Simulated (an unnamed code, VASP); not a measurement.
# Cross-check of SiO2 between VASP and the unnamed code, part 2 of 3

Aim: how closely do two programs agree when they are given the same cell, functional and k mesh? The cell is taken from a series of runs on this material, whose earlier steps may have relaxed, scaled, displaced or heated it; both programs get it as it stands.

VASP 6.6.1 and the unnamed code.

So far: The structure; the unnamed code: zone-centre phonons, LDA, pair 1.

### Step 3. VASP: zone-centre phonons, LDA, pair 1

Level of this step: LDA; plane waves and PAW (Si, O) (VASP).

The same cell, functional (in two slightly different forms) and mesh now go to VASP, with its own data sets.

Lines of VASP's logs that name or quote its potential files are left out.

INCAR

```
SYSTEM = SiO2
PREC = Accurate
ENCUT = 600
EDIFF = 1E-08
NELM = 120
ISMEAR = 0
SIGMA = 0.01
LREAL = .FALSE.
ALGO = Normal
GGA = PW92
NBANDS = 14
LORBIT = 11
LWAVE = .FALSE.
LCHARG = .FALSE.
ISIF = 2
LDIPOL = .TRUE.
IDIPOL = 3
DIPOL = 0.5 0.5 0.348
LVHAR = .TRUE.
IBRION = 8
LASPH = .TRUE.
GGA_COMPAT = .FALSE.
EFERMI = MIDGAP
NELMDL = -8
KPAR = 2
```

POSCAR

```
SiO2
1.0
    2.6601456867      0.0000000000      0.0000000000
   -1.3300728434      2.3037537425      0.0000000000
    0.0000000000      0.0000000000     28.7000000000
Si O
1 2
Direct
    0.3333333333      0.6666666667      0.3484320557
    0.6666666666      0.3333333334      0.3857901883
    0.6666666666      0.3333333334      0.3110739232
```

KPOINTS

```
Automatic mesh
0
Gamma
12 12 1
0 0 0
```

Potentials, in the order of the species: Si and O (LDA family, release 64).

On the command line:

```bash
$ mpirun -np 2 vasp_std
```

Numbers of over 12 decimals in the logs are rounded to 6 here.

Log:

```text
[banner, memory and clock lines left out]
running    2 mpi-ranks, on    1 nodes
 distrk:  each k-point on    1 cores,    2 groups
 distr:  one band on    1 cores,    1 groups

 POSCAR found type information on POSCAR SiO
 POSCAR found :  2 types and       3 ions
|                                                                             |
|               ----> ADVICE to this user running VASP <----                  |
|                                                                             |
|     You enforced a specific xc type in the INCAR file but a different       |
|     [... a line on the potential file left out ...]
|     I HOPE YOU KNOW WHAT YOU ARE DOING!                                     |
|                                                                             |

 LDA part: xc-table for (Slater(with rela. corr.)+PW92), standard interpolation
 POSCAR, INCAR and KPOINTS ok, starting setup
 FFT: planning ... GRIDC
 FFT: planning ... GRID_SOFT
 FFT: planning ... GRID
 WAVECAR not read
 entering main loop
       N       E                     dE             d eps       ncg     rms          rms(c)
DAV:   1     0.168588542063E+03    0.16859E+03   -0.63851E+03   540   0.948E+02
DAV:   2    -0.770114668660E+01   -0.17629E+03   -0.15514E+03   984   0.202E+02
DAV:   3    -0.248793271408E+02   -0.17178E+02   -0.17029E+02   676   0.897E+01
DAV:   4    -0.251719391550E+02   -0.29261E+00   -0.29184E+00   732   0.135E+01
DAV:   5    -0.251771240388E+02   -0.51849E-02   -0.51817E-02   676   0.168E+00
DAV:   6    -0.251772686232E+02   -0.14458E-03   -0.14457E-03   688   0.272E-01
DAV:   7    -0.251772738011E+02   -0.51780E-05   -0.51777E-05   718   0.471E-02
DAV:   8    -0.251772740142E+02   -0.21305E-06   -0.21301E-06   706   0.903E-03    0.108E+01
DAV:   9    -0.228937445035E+02    0.22835E+01   -0.70674E+00   664   0.215E+01    0.495E+00
DAV:  10    -0.228635887631E+02    0.30156E-01   -0.36534E-01   670   0.484E+00    0.205E+00
DAV:  11    -0.228375285337E+02    0.26060E-01   -0.25750E-02   694   0.154E+00    0.700E-01
DAV:  12    -0.228334933432E+02    0.40352E-02   -0.41835E-03   694   0.632E-01    0.116E-01
DAV:  13    -0.228335635752E+02   -0.70232E-04   -0.31517E-04   604   0.137E-01    0.531E-02
DAV:  14    -0.228335829697E+02   -0.19394E-04   -0.12622E-05   732   0.307E-02    0.220E-02
[...]
DAV:  20    -0.228336665490E+02   -0.26280E-05   -0.49080E-08   682   0.794E-04    0.172E-04
DAV:  21    -0.228336675177E+02   -0.96869E-06   -0.16650E-08   620   0.415E-04    0.148E-04
DAV:  22    -0.228336680370E+02   -0.51929E-06   -0.91014E-09   622   0.374E-04    0.304E-05
DAV:  23    -0.228336681704E+02   -0.13345E-06   -0.85031E-10   554   0.167E-04    0.502E-05
DAV:  24    -0.228336682588E+02   -0.88382E-07   -0.75736E-10   524   0.117E-04    0.916E-06
DAV:  25    -0.228336682811E+02   -0.22332E-07   -0.21393E-10   536   0.686E-05    0.177E-05
DAV:  26    -0.228336682981E+02   -0.16944E-07   -0.87324E-11   464   0.613E-05    0.188E-06
DAV:  27    -0.228336682994E+02   -0.13445E-08    0.33173E-11   566   0.234E-05
   1 F= -.22833668E+02 E0= -.22833668E+02  d E =0.000000E+00
 Linear response reoptimize wavefunctions to high precision
DAV:   1    -0.228336683007E+02   -0.12353E-08    0.30004E-11   446   0.160E-05
DAV:   2    -0.228336683006E+02    0.73669E-10    0.48230E-11   554   0.490E-06
 Linear response DOF=           4
 Linear response progress:
  Degree of freedom:   1/  4
       N       E                     dE             d eps       ncg     rms          rms(c)
RMM:   1    -0.123479598371E-01   -0.12348E-01    0.11035E-02  4693   0.101E+00
RMM:   2    -0.117913835613E-01    0.55658E-03   -0.58989E-04  3516   0.189E-01    0.123E-01
RMM:   3    -0.117482658805E-01    0.43118E-04   -0.46350E-05  3350   0.449E-02    0.738E-02
RMM:   4    -0.117734786248E-01   -0.25213E-04   -0.58355E-05  3574   0.472E-02    0.417E-03
RMM:   5    -0.117551342677E-01    0.18344E-04   -0.12641E-06  3629   0.864E-03    0.134E-03
RMM:   6    -0.117523924215E-01    0.27418E-05   -0.95257E-09  3787   0.160E-03    0.390E-04
RMM:   7    -0.117512687485E-01    0.11237E-05    0.54777E-08  3891   0.562E-04    0.615E-05
RMM:   8    -0.117511879958E-01    0.80753E-07    0.19917E-08  3921   0.101E-04    0.276E-05
RMM:   9    -0.117512684459E-01   -0.80450E-07   -0.23885E-08  3887   0.313E-05    0.206E-06
RMM:  10    -0.117512728603E-01   -0.44143E-08   -0.63094E-09  4039   0.761E-06    0.118E-06
 first order change of Fermi-energy  -0.50988E-05
 force on displaced ion       1 direction 1 :  -8.953  -0.000   0.000
 Linear response progress:
  Degree of freedom:   2/  4
       N       E                     dE             d eps       ncg     rms          rms(c)
RMM:   1    -0.441289822178E-01   -0.44129E-01    0.90842E-02  1388   0.141E+00
RMM:   2    -0.453245167251E-01   -0.11955E-02   -0.16360E-03   975   0.367E-01    0.170E-01
RMM:   3    -0.409998163515E-01    0.43247E-02   -0.48565E-03  1017   0.299E-01    0.195E-01
RMM:   4    -0.400018435421E-01    0.99797E-03   -0.59707E-04   996   0.181E-01    0.118E-01
RMM:   5    -0.387972610861E-01    0.12046E-02   -0.29389E-03  1053   0.351E-01    0.333E-02
RMM:   6    -0.389321088732E-01   -0.13485E-03   -0.30948E-07  1004   0.596E-02    0.163E-02
RMM:   7    -0.389861622816E-01   -0.54053E-04   -0.11680E-07  1002   0.305E-02    0.394E-03
RMM:   8    -0.390893972104E-01   -0.10323E-03   -0.22273E-05   977   0.188E-02    0.168E-03
RMM:   9    -0.391130538716E-01   -0.23657E-04    0.70123E-07  1023   0.818E-03    0.135E-03
RMM:  10    -0.391305970855E-01   -0.17543E-04    0.41477E-07  1016   0.422E-03    0.515E-04
RMM:  11    -0.391329709647E-01   -0.23739E-05    0.74346E-07  1030   0.204E-03    0.345E-04
RMM:  12    -0.391324051694E-01    0.56580E-06   -0.20082E-08  1044   0.170E-03    0.151E-04
RMM:  13    -0.391294432272E-01    0.29619E-05    0.95254E-07  1046   0.584E-04    0.843E-05
RMM:  14    -0.391262024845E-01    0.32407E-05    0.30652E-07  1039   0.326E-04    0.856E-05
RMM:  15    -0.391231161977E-01    0.30863E-05    0.48356E-07  1040   0.303E-04    0.308E-05
RMM:  16    -0.391213681211E-01    0.17481E-05   -0.10659E-07  1024   0.197E-04    0.119E-05
RMM:  17    -0.391208432855E-01    0.52484E-06   -0.70791E-08  1029   0.949E-05    0.429E-06
RMM:  18    -0.391206014345E-01    0.24185E-06   -0.14755E-08  1025   0.642E-05    0.382E-06
RMM:  19    -0.391205549205E-01    0.46514E-07   -0.16838E-08   983   0.159E-05    0.969E-07
RMM:  20    -0.391205438965E-01    0.11024E-07   -0.22702E-08   918   0.695E-06    0.559E-07
RMM:  21    -0.391205407430E-01    0.31535E-08   -0.65402E-09   866   0.369E-06    0.117E-07
 first order change of Fermi-energy   0.43983E-01
 force on displaced ion       1 direction 3 :  -0.000   0.000 -32.545
 Linear response progress:
  Degree of freedom:   3/  4
       N       E                     dE             d eps       ncg     rms          rms(c)
RMM:   1    -0.346390375807E+00   -0.34639E+00    0.28123E-01  4216   0.432E+00
RMM:   2    -0.340993080720E+00    0.53973E-02   -0.97610E-03  3446   0.646E-01    0.217E-01
RMM:   3    -0.342215064264E+00   -0.12220E-02   -0.63461E-04  3090   0.180E-01    0.119E-01
RMM:   4    -0.344127415894E+00   -0.19124E-02   -0.46270E-04  3191   0.152E-01    0.190E-02
RMM:   5    -0.344015061281E+00    0.11235E-03   -0.21759E-05  3617   0.320E-02    0.296E-03
RMM:   6    -0.343991159378E+00    0.23902E-04   -0.31425E-07  3981   0.613E-03    0.958E-04
RMM:   7    -0.344001740919E+00   -0.10582E-04   -0.14188E-07  3923   0.127E-03    0.146E-04
RMM:   8    -0.344001770814E+00   -0.29895E-07   -0.82479E-08  4084   0.230E-04    0.622E-05
RMM:   9    -0.344002100085E+00   -0.32927E-06   -0.14111E-07  4063   0.668E-05    0.169E-05
RMM:  10    -0.344002168648E+00   -0.68563E-07   -0.43653E-08  4109   0.238E-05    0.408E-06
RMM:  11    -0.344002178766E+00   -0.10118E-07   -0.44731E-08  4035   0.112E-05    0.174E-06
RMM:  12    -0.344002182207E+00   -0.34413E-08   -0.26338E-08  3651   0.913E-06    0.260E-07
 first order change of Fermi-energy  -0.18944E-06
 force on displaced ion       2 direction 1 :   0.669   0.002  -0.000
 Linear response progress:
  Degree of freedom:   4/  4
       N       E                     dE             d eps       ncg     rms          rms(c)
RMM:   1    -0.395838691233E+00   -0.39584E+00    0.67372E-01  1293   0.470E+00
RMM:   2    -0.398186730682E+00   -0.23480E-02   -0.19243E-02   955   0.104E+00    0.339E-01
RMM:   3    -0.397816546313E+00    0.37018E-03   -0.86506E-03   947   0.574E-01    0.154E-01
RMM:   4    -0.397830057401E+00   -0.13511E-04   -0.68709E-04   964   0.186E-01    0.740E-02
RMM:   5    -0.398439658817E+00   -0.60960E-03   -0.85750E-05   991   0.566E-02    0.191E-02
RMM:   6    -0.398621042092E+00   -0.18138E-03   -0.69756E-06  1007   0.146E-02    0.535E-03
RMM:   7    -0.398646964234E+00   -0.25922E-04   -0.43949E-06   983   0.116E-02    0.200E-03
RMM:   8    -0.398719755652E+00   -0.72791E-04   -0.17755E-06   989   0.638E-03    0.119E-03
RMM:   9    -0.398778458520E+00   -0.58703E-04   -0.11931E-06   972   0.387E-03    0.473E-04
RMM:  10    -0.398797229942E+00   -0.18771E-04   -0.50772E-07  1030   0.209E-03    0.205E-04
RMM:  11    -0.398802238454E+00   -0.50085E-05   -0.11535E-07  1035   0.939E-04    0.145E-04
RMM:  12    -0.398802616077E+00   -0.37762E-06   -0.70954E-08  1042   0.644E-04    0.577E-05
RMM:  13    -0.398800694975E+00    0.19211E-05   -0.52448E-08  1048   0.344E-04    0.315E-05
RMM:  14    -0.398799654082E+00    0.10409E-05   -0.40736E-08  1045   0.172E-04    0.195E-05
RMM:  15    -0.398797779119E+00    0.18750E-05   -0.54888E-08  1037   0.185E-04    0.840E-06
RMM:  16    -0.398797350359E+00    0.42876E-06   -0.35981E-08  1034   0.786E-05    0.463E-06
RMM:  17    -0.398796930485E+00    0.41987E-06   -0.40180E-08  1028   0.885E-05    0.185E-06
RMM:  18    -0.398796890457E+00    0.40028E-07   -0.35651E-08   980   0.262E-05    0.734E-07
RMM:  19    -0.398796910148E+00   -0.19691E-07   -0.23810E-08   951   0.138E-05    0.459E-07
RMM:  20    -0.398796968365E+00   -0.58217E-07   -0.19311E-08   925   0.122E-05    0.378E-07
RMM:  21    -0.398797008652E+00   -0.40287E-07   -0.23949E-08   935   0.104E-05    0.305E-07
RMM:  22    -0.398797057805E+00   -0.49153E-07   -0.15417E-08   926   0.104E-05    0.107E-07
RMM:  23    -0.398797065558E+00   -0.77531E-08   -0.13762E-08   808   0.946E-06    0.597E-08
 first order change of Fermi-energy  -0.16791E+01
 force on displaced ion       2 direction 3 :   0.000  -0.000 -37.068
 Linear response finished
```

Parts of OUTCAR (step 3):

```text
ion  position               nearest neighbor table
   1  0.333  0.667  0.348-   3 1.87   3 1.87   3 1.87   2 1.87   2 1.87   2 1.87
   2  0.667  0.333  0.386-   1 1.87   1 1.87   1 1.87
   3  0.667  0.333  0.311-   1 1.87   1 1.87   1 1.87

  LATTYP: Found a hexagonal cell.
 ALAT       =     2.6601456867
 C/A-ratio  =    10.7888827832

 Subroutine GETGRP returns: Found 12 space group operations
 (whereof  6 operations were pure point group operations)

The static configuration has the point symmetry C_3v.
 The point group associated with its full space group is D_3h.

 Found     19 irreducible k-points:

   k-points           NKPTS =     19   k-points in BZ     NKDIM =     19   number of bands    NBANDS=     14

   dimension x,y,z NGX =    24 NGY =   24 NGZ =  240
   dimension x,y,z NGXF=    48 NGYF=   48 NGZF=  480

   ENCUT  =  600.0 eV  44.10 Ry    6.64 a.u.   5.31  5.31 57.32*2*pi/ulx,y,z

   NELECT =      16.0000    total number of electrons

 k-points in reciprocal lattice and weights: Automatic mesh
   0.00000000  0.00000000  0.00000000       0.007
   0.08333333 -0.00000000  0.00000000       0.042
   0.16666667  0.00000000  0.00000000       0.042
   0.25000000  0.00000000  0.00000000       0.042
   0.33333333  0.00000000  0.00000000       0.042
   0.41666667  0.00000000  0.00000000       0.042
   0.50000000  0.00000000  0.00000000       0.021
   0.08333333  0.08333333  0.00000000       0.042
   0.16666667  0.08333333  0.00000000       0.083
[...]
0.33333333  0.25000000  0.00000000       0.083
   0.33333333  0.33333333  0.00000000       0.014

 dipolmoment           0.000000      0.000000      0.000000 electrons x Angstroem

 average (electrostatic) potential at core
       1 -98.0577       2 -82.1349       3 -82.1349

  Total       -3.3571317     -3.3571317      0.0195732      0.0000000      0.0000000      0.0000000
  in kB      -30.5812753    -30.5812753      0.1782987      0.0000000      0.0000000      0.0000000
  external PRESSURE =     -20.3280840 kB  Pullay stress =       0.0000000 kB

  energy-cutoff  :      600.00
  volume of cell :      175.88
      direct lattice vectors                 reciprocal lattice vectors
     2.660145687  0.000000000  0.000000000     0.375919261  0.217037086  0.000000000
    -1.330072843  2.303753743  0.000000000     0.000000000  0.434074173  0.000000000
     0.000000000  0.000000000 28.700000000     0.000000000  0.000000000  0.034843206

 POSITION                                       TOTAL-FORCE (eV/Angst)
 -----------------------------------------------------------------------------------
     -0.00000      1.53584     10.00000         0.000000      0.000000      0.000000
      1.33007      0.76792     11.07218        -0.000000     -0.000000      0.051818
      1.33007      0.76792      8.92782        -0.000000     -0.000000     -0.051818
 -----------------------------------------------------------------------------------
    total drift:                                0.000001     -0.000000      0.000125

 Eigenvectors and eigenvalues of the dynamical matrix
 ----------------------------------------------------

   1 f  =   27.931842 THz   175.500940 2PiTHz  931.705965 cm-1   115.516765 meV
             X         Y         Z           dx          dy          dz
     -0.000000  1.535836 10.000000     0.000000    0.000000   -0.615057
      1.330073  0.767918 11.072178    -0.000000   -0.000000    0.557542
      1.330073  0.767918  8.927822    -0.000000   -0.000000    0.557542

   2 f  =   25.585805 THz   160.760355 2PiTHz  853.450594 cm-1   105.814340 meV
             X         Y         Z           dx          dy          dz
     -0.000000  1.535836 10.000000     0.000000    0.000000    0.000000
      1.330073  0.767918 11.072178    -0.000000   -0.000000    0.707107
      1.330073  0.767918  8.927822    -0.000000   -0.000000   -0.707107

   3 f  =   12.097017 THz    76.007801 2PiTHz  403.513063 cm-1    50.029221 meV
             X         Y         Z           dx          dy          dz
     -0.000000  1.535836 10.000000     0.278557   -0.674391    0.000000
      1.330073  0.767918 11.072178    -0.184595    0.446907   -0.000000
      1.330073  0.767918  8.927822    -0.184595    0.446907    0.000000

   4 f  =   12.097017 THz    76.007801 2PiTHz  403.513063 cm-1    50.029221 meV
             X         Y         Z           dx          dy          dz
     -0.000000  1.535836 10.000000    -0.674391   -0.278557   -0.000000
      1.330073  0.767918 11.072178     0.446907    0.184595    0.000000
      1.330073  0.767918  8.927822     0.446907    0.184595   -0.000000

   5 f/i=    0.002193 THz     0.013779 2PiTHz    0.073151 cm-1     0.009070 meV
             X         Y         Z           dx          dy          dz
     -0.000000  1.535836 10.000000    -0.097061    0.676891    0.000000
      1.330073  0.767918 11.072178    -0.073234    0.510721   -0.000000
      1.330073  0.767918  8.927822    -0.073234    0.510721   -0.000000

   6 f/i=    0.002193 THz     0.013779 2PiTHz    0.073151 cm-1     0.009070 meV
             X         Y         Z           dx          dy          dz
     -0.000000  1.535836 10.000000     0.676891    0.097061   -0.000000
      1.330073  0.767918 11.072178     0.510721    0.073234   -0.000000
      1.330073  0.767918  8.927822     0.510721    0.073234   -0.000000

   7 f/i=    4.379956 THz    27.520078 2PiTHz  146.099621 cm-1    18.114036 meV
             X         Y         Z           dx          dy          dz
     -0.000000  1.535836 10.000000    -0.000000   -0.000000   -0.788483
      1.330073  0.767918 11.072178    -0.000000   -0.000000   -0.434911
      1.330073  0.767918  8.927822    -0.000000   -0.000000   -0.434911

   8 f/i=    9.426258 THz    59.226926 2PiTHz  314.426123 cm-1    38.983853 meV
             X         Y         Z           dx          dy          dz
     -0.000000  1.535836 10.000000    -0.000000    0.000000   -0.000000
      1.330073  0.767918 11.072178     0.653550    0.269949   -0.000000
      1.330073  0.767918  8.927822    -0.653550   -0.269949   -0.000000

   9 f/i=    9.426258 THz    59.226926 2PiTHz  314.426123 cm-1    38.983853 meV
             X         Y         Z           dx          dy          dz
     -0.000000  1.535836 10.000000    -0.000000   -0.000000   -0.000000
      1.330073  0.767918 11.072178     0.269949   -0.653550   -0.000000
      1.330073  0.767918  8.927822    -0.269949    0.653550   -0.000000

 ELASTIC MODULI CONTR FROM IONIC RELAXATION (kBar)
 Direction    XX          YY          ZZ          XY          YZ          ZX
 --------------------------------------------------------------------------------
 XX         -25.2806     22.1912     37.1904      0.0000     -0.0000     -0.0000
 YY          22.1912    -25.2806     37.1904      0.0000      0.0000      0.0000
 ZZ          37.1904     37.1904   -895.4039     -0.0000      0.0000      0.0000
 XY           0.0000      0.0000     -0.0000    -23.7359     -0.0000      0.0000
 YZ          -0.0000      0.0000      0.0000     -0.0000     -0.0000      0.0000
 ZX          -0.0000      0.0000      0.0000      0.0000     -0.0000     -0.0000
 --------------------------------------------------------------------------------

 vacuum level on the upper side and lower side of the slab         2.250         2.250
```

The gap is read on the k-mesh alone, so it is an upper bound where the band edges lie off the mesh. Energies printed during the response cycles are not total energies of the cell.

### Step 4. Comparison

Known differences besides the potentials themselves: fixed occupations in the unnamed code, narrow Gaussian smearing in VASP; the unnamed code cuts the interaction across the vacuum, VASP repeats the sheet with a dipole correction (LDIPOL); the cutoff is 420 eV in the unnamed code and 600 eV in VASP; VASP's log shows a relativistic correction to its local exchange, the unnamed code's none. Total energies have different zeros and are not compared.

Compared:

```csv
quantity,unnamed code,VASP,difference
frequency 3 of the sorted lists (cm⁻¹),0.0,-146.1,+146.1
```

That frequency is where the two lists differ most. Here are all the zone-centre modes by rising frequency (cm⁻¹; imaginary ones negative). Three are rigid translations and should lie at zero:

```csv
program,modes
unnamed code,"-320.4, -320.4, 0.0, 0.0, 0.0, 395.7, 395.7, 854.3, 858.0"
VASP,"-314.4, -314.4, -146.1, -0.1, -0.1, 403.5, 403.5, 853.5, 931.7"
```

Not compared: the zone-centre modes one by one (VASP has an acoustic mode far from zero). Where the cell holds vacuum, a pressure given here is an average over it and none of the material.

### Rerun: the dipole correction in a response run

The input of VASP's phonon run in step 3 combines linear response (IBRION = 8) with the dipole correction (LDIPOL). VASP doesn't warn of that, but in this version the combination can spoil the modes that move atoms along the normal. The modes show it: a free slab can be moved in any direction at no cost, so three of them must be zero, yet only two lie within 10 cm⁻¹ of zero.

The rerun leaves the dipole correction out. Changes to INCAR:

```diff
-LDIPOL = .TRUE.
-IDIPOL = 3
-DIPOL = 0.5 0.5 0.348
-LVHAR = .TRUE.
-KPAR = 2
+KPAR = 4
```

KPAR shares the k points among the ranks. The runs side by side:

| run | LDIPOL |
| --- | --- |
| first run | on |
| rerun | off |
| finite displacements | on |

The modes in cm⁻¹, with imaginary ones negative and each column sorted, so that a row need not be the same vibration throughout:

| no. | first run | rerun | finite displacements | unnamed code, unchanged |
| --- | --- | --- | --- | --- |
| 1 | -314.4 | -314.4 | -315.7 | -320.4 |
| 2 | -314.4 | -314.4 | -315.7 | -320.4 |
| 3 | -146.1 | -0.1 | 0.0 | 0.0 |
| 4 | -0.1 | -0.1 | 0.0 | 0.0 |
| 5 | -0.1 | 0.0 | 0.0 | 0.0 |
| 6 | 403.5 | 403.5 | 403.6 | 395.7 |
| 7 | 403.5 | 403.5 | 403.6 | 395.7 |
| 8 | 853.5 | 847.6 | 852.6 | 854.3 |
| 9 | 931.7 | 852.5 | 853.1 | 858.0 |

Finite displacements (IBRION = 6) are an independent check, and do work with the dipole correction. Row by row, the rerun and that check differ by at most 5.0 cm⁻¹. The first run was on 2 MPI ranks of Intel Xeon Platinum 8488C (Sapphire Rapids), shared host. The new runs used another build of VASP 6.6.1, on 4 MPI ranks of AMD EPYC (Zen 4) in a virtual machine, shared host.

Row by row, the first run and the rerun differ most at no. 3 (-146.1 against -0.1 cm⁻¹) and no. 9 (931.7 against 852.5 cm⁻¹). Row by row, the rerun and the unnamed code differ by at most 7.9 cm⁻¹. The new values replace the first ones. The other numbers above are still those of the first settings.

[end of part 2 of 3]

[Lines on the potential files, build, host, timing and source positions are cut from VASP's logs without a mark.]

[Logs are printed without paths, hosts, clocks, repeated set-up lines and the standing remarks that a program may print on its own settings, such as how far it seeks lower states.]

[Hosts, paths, dates, database ids (printed as entryN), source tags and the programs' standing remarks are cut or masked in the printed files.]

[VASP runs that did not converge can be left out without a line of their own.]
